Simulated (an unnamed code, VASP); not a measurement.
# Cross-check of Ti2Re (Ti-Re-Ti stack, (111) layers) between VASP and the unnamed code, part 2 of 2

Aim: how closely do two programs agree when they are given the same cell, functional and k mesh? Of the first pair: The structure shown is the start of the unnamed-code relaxation below; VASP solves that cell, so the two are compared at the walk's first step.

VASP 6.6.1 and the unnamed code.

So far. Step 4 (Comparison): The forces differ by 4.4 meV/Å r.m.s., which is 6.6 % of the r.m.s. force of 0.066 eV/Å (both taken over all components). Where the cell holds vacuum, a pressure given here is an average over it and none of the material. Step 5 (unnamed code: relaxation, PBEsol): This is the run of step 2 again, met here at its other cell.

## (6) VASP: single point, PBEsol, relaxed cell, pair 2

Level of this step: PBEsol; plane waves and PAW (Ti_sv, Re) (VASP).

The same cell, functional, mesh and smearing now go to VASP, with its own data sets.

Input file INCAR:

```
SYSTEM = Ti2Re
PREC = Accurate
ENCUT = 520
EDIFF = 1E-06
NELM = 120
ISMEAR = 0
SIGMA = 0.1
LREAL = .FALSE.
ALGO = Normal
GGA = PS
NBANDS = 21
LASPH = .TRUE.
LORBIT = 11
LWAVE = .FALSE.
LCHARG = .FALSE.
ISIF = 2
LDIPOL = .TRUE.
IDIPOL = 3
DIPOL = 0.5 0.5 0.236
LVHAR = .TRUE.
GGA_COMPAT = .FALSE.
NELMDL = -8
KPAR = 2
```

Input file POSCAR:

```
Ti2Re
1.0
    2.7225101706     -0.0000028581      0.0000000000
   -1.3612526101      2.3577643988      0.0000000000
    0.0000000000      0.0000000000     32.7808944788
Ti Re
2 1
Direct
    0.0000000000      0.0000000000      0.1651695261
    0.6666666667      0.3333333333      0.3073755415
    0.3333333333      0.6666666667      0.2362725338
```

Input file KPOINTS:

```
Automatic mesh
0
Gamma
12 12 1
0 0 0
```

The projector-augmented-wave data sets are Ti_sv and Re (PBE family, release 64).

The run is started by

```sh
$ mpirun -np 2 vasp_std
```

Numbers of over 12 decimals in the logs are rounded to 6 here.

Log:

```text
[banner, memory and clock lines left out]
running    2 mpi-ranks, on    1 nodes
[...]
[... a notice as in an earlier step ...]

 LDA part: xc-table for (Slater+PW92), standard interpolation
 POSCAR, INCAR and KPOINTS ok, starting setup
[...]
entering main loop
       N       E                     dE             d eps       ncg     rms          rms(c)
DAV:   1     0.260629898651E+03    0.26063E+03   -0.15846E+04  1358   0.129E+03
DAV:   2     0.354228868270E+01   -0.25709E+03   -0.24871E+03  1267   0.423E+02
DAV:   3    -0.240822464641E+02   -0.27625E+02   -0.26290E+02  1552   0.121E+02
DAV:   4    -0.304619457730E+02   -0.63797E+01   -0.62193E+01  1462   0.391E+01
[...]
DAV:  30    -0.279143469656E+02   -0.28217E-05   -0.17346E-07   503   0.103E-02    0.197E-03
DAV:  31    -0.279143482220E+02   -0.12565E-05   -0.14441E-07   510   0.554E-03    0.694E-04
DAV:  32    -0.279143488932E+02   -0.67113E-06   -0.54724E-08   474   0.647E-03
   1 F= -.27914349E+02 E0= -.27891110E+02  d E =-.464781E-01
```

Hardware: 2 MPI ranks of Intel Xeon 6975P-C (Granite Rapids), shared host.

OUTCAR, selected parts (step 6):

```text
  Total       -0.0824085     -0.0824085     -0.0848726     -0.0000000     -0.0000000      0.0000000
  in kB       -0.6274688     -0.6274688     -0.6462310     -0.0000000     -0.0000000      0.0000000
  external PRESSURE =      -0.6337228 kB  Pullay stress =       0.0000000 kB

 POSITION                                       TOTAL-FORCE (eV/Angst)
 -----------------------------------------------------------------------------------
      0.00000      0.00000      5.41440         0.000000     -0.000000      0.012808
      1.36126      0.78592     10.07605        -0.000000      0.000000     -0.012808
      0.00000      1.57184      7.74522         0.000000     -0.000000      0.000000
 -----------------------------------------------------------------------------------
    total drift:                                0.000000     -0.000000      0.000049

  FREE ENERGIE OF THE ION-ELECTRON SYSTEM (eV)
  ---------------------------------------------------
  free  energy   TOTEN  =       -27.9143488932 eV

  energy  without entropy=      -27.8678708189  energy(sigma->0) =      -27.89110986

[... 1 part as in an earlier step ...]

[... 2 further parts left out ...]
[key lines of the parts left out:]
E-fermi :  -1.5330
```

The run ends at a pressure of -0.06 GPa, with forces up to 0.013 eV/Å.

## (7) Differences

What differs besides the data sets and the points named for the pairs above, as far as they apply: the data sets hold 39 valence electrons in the unnamed code (on its PAW soft_1 files) and 31 in VASP. Total energies have different zeros and are not compared.

The largest component of a force difference here is 13 meV/Å. Where the cell holds vacuum, a pressure given here is an average over it and none of the material.

## (8) the unnamed code: zone-centre phonons, PBEsol

Second derivatives magnify differences that forces hide, and they need a tight electronic threshold.

The cell is taken from a series of runs on this material, whose earlier steps may have relaxed, scaled, displaced or heated it; both programs get it as it stands.

Input file input.yaml:

```yaml
crystal:
  lattice:
    - [2.7227676915, -2.8584e-06, 0.0]
    - [-1.3613813703, 2.3579874186, 0.0]
    - [0.0, 0.0, 32.7808944788]
  atoms:
    - { symbol: Ti, position: [0.0, 0.0, 0.165207] }
    - { symbol: Re, position: [0.3333333333, 0.6666666667, 0.2362725338] }
    - { symbol: Ti, position: [0.6666666667, 0.3333333333, 0.3073380676] }
  periodic: [true, true, false]
kpoints:
  mp_grid: { grid: [6, 6, 1] }
hamiltonian:
  xc: pbesol
  pseudopotentials: { kind: paw, paw: { folder: soft_1 }, xc_functional: pbe }
scf:
  occupations: { method: methfessel_paxton, width: 0.2 }
output:
  eigenvalues: true
phonons:
  method: dfpt
  qmesh: [2, 2, 1]
  temperatures: { t_max: 1000, t_step: 50 }
  qpath:
    path:
      - [0.0, 0.0, 0.0]
      - [0.5, 0.0, 0.0]
      - [0.33333333, 0.33333333, 0.0]
      - [0.0, 0.0, 0.0]
    npoints: 10
```

The run is started by

```sh
$ dft run input.yaml --threads 8 --pin off --max-ram 20480MiB --backend cpu --events-out ev --progress --plain --runs-dir out
```

Log:

```text
[...]
largest difference from the sums on the solved wave vectors: F 2.20e-1 eV, S 2.99e-4 and C_V 8.07e-5 eV/K
  zero-point energy: 0.058170 eV/cell   skipped modes (ω ≤ 0): 172, of them read as no rigid motion or as one in doubt: 169 (2.331e0 modes/cell left out, lowest -107.88 cm⁻¹)   left out of the sums: 2.60e-1 of the cell's modes: C_V's classical limit lies that fraction below 3 k_B per atom; for a crystal, a wire or a layer, F and S can be off by more, and a phonons.interpolated_qmesh denser along its periods is the remedy for the sampling
[key lines of the parts left out:]
SCF converged after 15 iterations
Free energy (F): -15684.051140 eV
Fermi energy:    -4.465751 eV
```

The job ended after 28 s (8 threads of Arm Neoverse V2, shared host; peak memory 1.1 GiB).

## (9) VASP: zone-centre phonons, PBEsol

The same cell, functional, mesh and smearing now go to VASP, with its own data sets.

INCAR: that of step 6 with these lines changed.

```diff
@@ -2,7 +2,7 @@
 PREC = Accurate
-ENCUT = 520
-EDIFF = 1E-06
+ENCUT = 600
+EDIFF = 1E-08
 NELM = 120
-ISMEAR = 0
-SIGMA = 0.1
+ISMEAR = 1
+SIGMA = 0.2
 LREAL = .FALSE.
@@ -20,2 +20,3 @@
 LVHAR = .TRUE.
+IBRION = 8
 GGA_COMPAT = .FALSE.
```

Input file POSCAR:

```
Ti2Re
1.0
    2.7227676915     -0.0000028584      0.0000000000
   -1.3613813703      2.3579874186      0.0000000000
    0.0000000000      0.0000000000     32.7808944788
Ti Re
2 1
Direct
    0.0000000000      0.0000000000      0.1652070000
    0.6666666667      0.3333333333      0.3073380676
    0.3333333333      0.6666666667      0.2362725338
```

Input file KPOINTS:

```
Automatic mesh
0
Gamma
6 6 1
0 0 0
```

The run is started by

```sh
$ mpirun -np 2 vasp_std
```

Log:

```text
[... set-up lines as in an earlier step ...]
 entering main loop
       N       E                     dE             d eps       ncg     rms          rms(c)
DAV:   1     0.284141801573E+03    0.28414E+03   -0.16604E+04   494   0.142E+03
DAV:   2     0.385216659634E+01   -0.28029E+03   -0.27177E+03   479   0.441E+02
DAV:   3    -0.234266210463E+02   -0.27279E+02   -0.25512E+02   554   0.124E+02
DAV:   4    -0.304184682576E+02   -0.69918E+01   -0.68560E+01   534   0.427E+01
[...]
DAV:  34    -0.279431901178E+02   -0.20665E-06   -0.52151E-09   221   0.797E-04    0.167E-04
DAV:  35    -0.279431902075E+02   -0.89720E-07   -0.22459E-09   203   0.878E-04    0.944E-05
DAV:  36    -0.279431902175E+02   -0.99922E-08   -0.59583E-10   167   0.510E-04
   1 F= -.27943190E+02 E0= -.27935411E+02  d E =-.233375E-01
 Linear response reoptimize wavefunctions to high precision
DAV:   1    -0.279431902256E+02   -0.81250E-08   -0.27720E-10   200   0.530E-04
DAV:   2    -0.279431902257E+02   -0.10550E-09   -0.11418E-10   162   0.363E-04
[...]
RMM:  13    -0.142351139356E+00   -0.85610E-06   -0.15954E-05  1439   0.118E-02    0.103E-03
RMM:  14    -0.142351349247E+00   -0.20989E-06   -0.12623E-05  1439   0.101E-02    0.113E-03
RMM:  15    -0.142351385878E+00   -0.36632E-07   -0.92388E-06  1430   0.871E-03    0.104E-03
 first order change of Fermi-energy   0.72614E-04
 force on displaced ion       3 direction 1 :   1.792  -0.000   0.000
 Linear response progress:
  Degree of freedom:   4/  4
       N       E                     dE             d eps       ncg     rms          rms(c)
RMM:   1    -0.273252160044E+00   -0.27325E+00   -0.65116E+00   387   0.157E+02
RMM:   2    -0.535350043121E+00   -0.26210E+00   -0.86443E-01   683   0.631E+00    0.428E+00
RMM:   3    -0.100752804952E+03   -0.10022E+03   -0.48612E+01   829   0.312E+01    0.789E+01
RMM:   4    -0.372376247879E+00    0.10038E+03   -0.96356E+00   729   0.285E+01    0.181E+00
[...]
RMM:  28    -0.216093412206E+00   -0.10642E-06    0.13364E-06   813   0.314E-03    0.285E-04
RMM:  29    -0.216093446630E+00   -0.34424E-07   -0.45955E-06   796   0.272E-03    0.342E-04
RMM:  30    -0.216093568007E+00   -0.12138E-06    0.34136E-06   799   0.239E-03    0.331E-04
 first order change of Fermi-energy   0.16714E+00
 force on displaced ion       3 direction 3 :  -0.000   0.000   3.513
 Linear response finished
```

From OUTCAR (step 9):

```text
  Total       -0.5699945     -0.5699945      0.2758320     -0.0000000     -0.0000000     -0.0000000
  in kB       -4.3391900     -4.3391900      2.0998229     -0.0000000     -0.0000000     -0.0000000
  external PRESSURE =      -2.1928524 kB  Pullay stress =       0.0000000 kB

 POSITION                                       TOTAL-FORCE (eV/Angst)
 -----------------------------------------------------------------------------------
      0.00000      0.00000      5.41563        -0.000000      0.000000     -0.062926
      1.36138      0.78599     10.07482         0.000000     -0.000000      0.062926
      0.00000      1.57199      7.74522         0.000000      0.000000      0.000000
 -----------------------------------------------------------------------------------
    total drift:                               -0.000000      0.000000      0.000104

[... 2 further parts left out ...]
```

Energies printed during the response cycles are not total energies of the cell.

## (10) Comparison

What differs besides the data sets and the points named for the pairs above, as far as they apply: VASP's run holds the zone centre alone; the data sets hold 39 valence electrons in the unnamed code (on its PAW soft_1 files) and 31 in VASP; the cutoff is 420 eV in the unnamed code and 600 eV in VASP. Total energies have different zeros and are not compared.

The two programs side by side:

| quantity | unnamed code | VASP | difference |
| --- | --- | --- | --- |
| frequency 9 of the sorted lists (cm⁻¹) | 240.7 | 474.0 | -233.3 |

That frequency is where the two lists differ most. Here are all the zone-centre modes by rising frequency (cm⁻¹; imaginary ones negative). Three are rigid translations and should lie at zero:

| program | modes |
| --- | --- |
| unnamed code | -107.9, -107.9, -90.3, -90.3, 0.0, 0.0, 0.0, 172.5, 240.7 |
| VASP | -161.6, -78.8, -78.8, -77.4, -77.4, 7.1, 7.1, 184.8, 474.0 |

Not compared: the zone-centre modes one by one (VASP has an acoustic mode far from zero). Where the cell holds vacuum, a pressure given here is an average over it and none of the material.

## (11) What came out

| Item | Value |
| --- | --- |
| r.m.s. force difference (single point, PBEsol, start cell, pair 1) | 4.4 meV/Å |
| r.m.s. force difference (single point, PBEsol, relaxed cell, pair 2) | 6.0 meV/Å |
| difference in frequency 9 of the sorted lists (zone-centre phonons, PBEsol) | -233 cm⁻¹ |

What this shows: The r.m.s. force difference is 6.0 meV/Å (single point, PBEsol, relaxed cell, pair 2), within the 12 meV/Å picked in this series as the mark of a large difference. The data sets hold unlike numbers of valence electrons (39 in the unnamed code and 31 in VASP), so part of the differences may come from the potentials. What causes the difference of the zone-centre phonons, PBEsol pair stays open here. 1 further pair of this series is not shown here. How closely two codes agree says nothing of how well the functional describes the real material.

## Going back: the dipole correction in a response run

The input of VASP's phonon run in step 9 combines linear response (IBRION = 8) with the dipole correction (LDIPOL). VASP doesn't warn of that, but in this version the combination can spoil the modes that move atoms along the normal. The modes show it: a free slab can be moved in any direction at no cost, so three of them must be zero, yet only two lie within 10 cm⁻¹ of zero.

The rerun leaves the dipole correction out. Changes to INCAR:

```diff
-LDIPOL = .TRUE.
-IDIPOL = 3
-DIPOL = 0.5 0.5 0.236
-LVHAR = .TRUE.
```

VASP rounds the bands to 22 for these ranks. The runs of the test:

| run | LDIPOL |
| --- | --- |
| first run | on |
| on the first run's build | off |
| rerun | off |
| finite displacements | on |

The modes in cm⁻¹, with imaginary ones negative and each column sorted, so that a row need not be the same vibration throughout:

| no. | first run | on the first run's build | rerun | finite displacements | unnamed code, unchanged |
| --- | --- | --- | --- | --- | --- |
| 1 | -161.6 | -79.1 | -107.4 | -107.7 | -107.9 |
| 2 | -78.8 | -79.1 | -107.4 | -107.7 | -107.9 |
| 3 | -78.8 | -77.2 | -91.5 | -91.6 | -90.3 |
| 4 | -77.4 | -77.2 | -91.5 | -91.6 | -90.3 |
| 5 | -77.4 | -2.8 | -0.2 | 0.0 | 0.0 |
| 6 | 7.1 | 7.0 | 0.1 | 0.1 | 0.0 |
| 7 | 7.1 | 7.0 | 0.1 | 0.1 | 0.0 |
| 8 | 184.8 | 189.7 | 172.7 | 173.0 | 172.5 |
| 9 | 474.0 | 244.3 | 239.8 | 240.0 | 240.7 |

Finite displacements (IBRION = 6) are an independent check, and do work with the dipole correction. Row by row, the rerun and that check differ by at most 0.4 cm⁻¹. On the first run's build of VASP, leaving the correction out isn't enough. That build's linear response has a second fault on this input, which the other build doesn't show. Differences are taken before rounding. The first run was on 2 MPI ranks of Intel Xeon 6975P-C (Granite Rapids), shared host. The other new runs used another build of VASP 6.6.1, on 4 MPI ranks of AMD EPYC (Zen 3) in a virtual machine, shared host.

Row by row, the first run and the rerun differ most at no. 1 (-161.6 against -107.4 cm⁻¹), no. 5 (-77.4 against -0.2 cm⁻¹) and no. 9 (474.0 against 239.8 cm⁻¹). Row by row, the rerun and the unnamed code differ by at most 1.2 cm⁻¹. These values supersede the first ones. Other numbers and conclusions above still rest on the first settings, and may be off too.

[Lines on the potential files, build, host, timing and source positions are cut from VASP's logs without a mark.]

[Logs are printed without paths, hosts, clocks, repeated set-up lines and the standing remarks that a program may print on its own settings, such as how far it seeks lower states.]

[Hosts, paths, dates, database ids (printed as entryN), source tags and the programs' standing remarks are cut or masked in the printed files.]

[VASP runs that did not converge can be left out without a line of their own.]
